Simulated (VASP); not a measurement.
MgZnO4: single point with PBE

MgZnO4:

```
CELL_PARAMETERS angstrom
2.89283 0.00000 0.00000
0.00000 2.89283 0.00000
0.00000 0.00000 8.76365
ATOMIC_POSITIONS crystal
Mg 0.00000 0.00000 0.00000
Zn 0.50000 0.50000 0.50000
O 0.00000 0.00000 0.59163
O 0.50000 0.50000 0.08897
O 0.50000 0.50000 0.91103
O 0.00000 0.00000 0.40837
```

```json
{
 "Program": "VASP 6.6.1",
 "Task": "single point",
 "Functional": "PBE",
 "Potentials or basis": "VASP PAW PBE potentials, release 64 (Mg_sv, Zn, O)",
 "Cutoff": "600 eV",
 "k mesh": "6 × 6 × 4",
 "Occupations": "gaussian, width 0.1 eV",
 "Spin": "no spin polarisation",
 "Dipole correction": "no",
 "Further INCAR settings": "ALGO = Normal; EDIFF = 1e-06; NBANDS = 32"
}
```

```yaml
Pressure: 0.5 GPa
Largest_force: 0.153 eV/Å
Band_gap_on_the_k_mesh: 0.87 eV, indirect (least direct gap 1.13 eV)
```

Forces on the atoms (eV/Å):
```
Mg   0.000  0.000  0.000
Zn   0.000  0.000  0.000
O    0.000  0.000  0.131
O    0.000  0.000  0.153
O    0.000  0.000 -0.153
O    0.000  0.000 -0.131
```

Stress tensor (GPa, compression positive):
```
0.33 0.00 0.00
0.00 0.33 0.00
0.00 0.00 0.83
```

Levels at points of the mesh, in eV from the valence-band top:
```csv
k point,band 21,band 22,band 23,band 24,band 25,band 26
"(0.00, 0.00, 0.00)",-0.32,-0.21,-0.21,0.97,1.38,3.36
"(0.50, 0.00, 0.00)",-1.79,-0.49,0.00,2.45,3.34,6.96
"(0.50, 0.50, 0.00)",-1.88,-1.05,-1.05,2.64,3.02,3.57
"(0.00, 0.00, 0.50)",-0.27,-0.26,-0.26,0.87,1.88,2.98
"(0.50, 0.00, 0.50)",-1.79,-0.49,0.00,2.39,3.31,6.99
"(0.50, 0.50, 0.50)",-1.86,-1.08,-1.08,2.62,2.82,3.85
```

Wall time 80 s on 1 thread of Intel(R) Xeon(R) Platinum 8488C (Sapphire Rapids), on a shared host, peak memory 0.23 GiB.

Caveat: the cutoff is under 1.25 times the usual one of these potentials, so pressure, stress and relaxed cells hold a basis-set (Pulay) error. A hybrid or GW would open this gap; PBE tends to underestimate it.

A second look at the settings:

There is a fault in the input of the VASP run above. ENCUT = 600 eV leaves little margin over the default cutoff (ENMAX) of the Mg_sv potential. An incomplete basis shows most in the stress, where it acts as a false pressure (Pulay stress), and so also in a relaxed cell. The usual choice for stresses is about 1.3 times the largest ENMAX.

So the calculation was run again with this line in the INCAR, and nothing else changed:

```
ENCUT = 650
```

|  | first run | second run |
| --- | --- | --- |
| pressure (GPa) | 0.50 | 0.35 |
| gap on the k mesh (eV) | 0.87 | 0.87 |
| largest force on an atom (eV/Å) | 0.153 | 0.146 |

Here the changes are small in absolute terms, which could only be known by checking.

Both runs used VASP 6.6.1, the later one in a build with local bug fixes that don't change this comparison. The second took 55 s on one core of an Intel Xeon 6975P-C, on a shared host.

Launch command:

```sh
cat potpaw_PBE.64/Mg_sv/POTCAR potpaw_PBE.64/Zn/POTCAR potpaw_PBE.64/O/POTCAR > POTCAR
mpirun -np 1 vasp_std > vasp.out
```
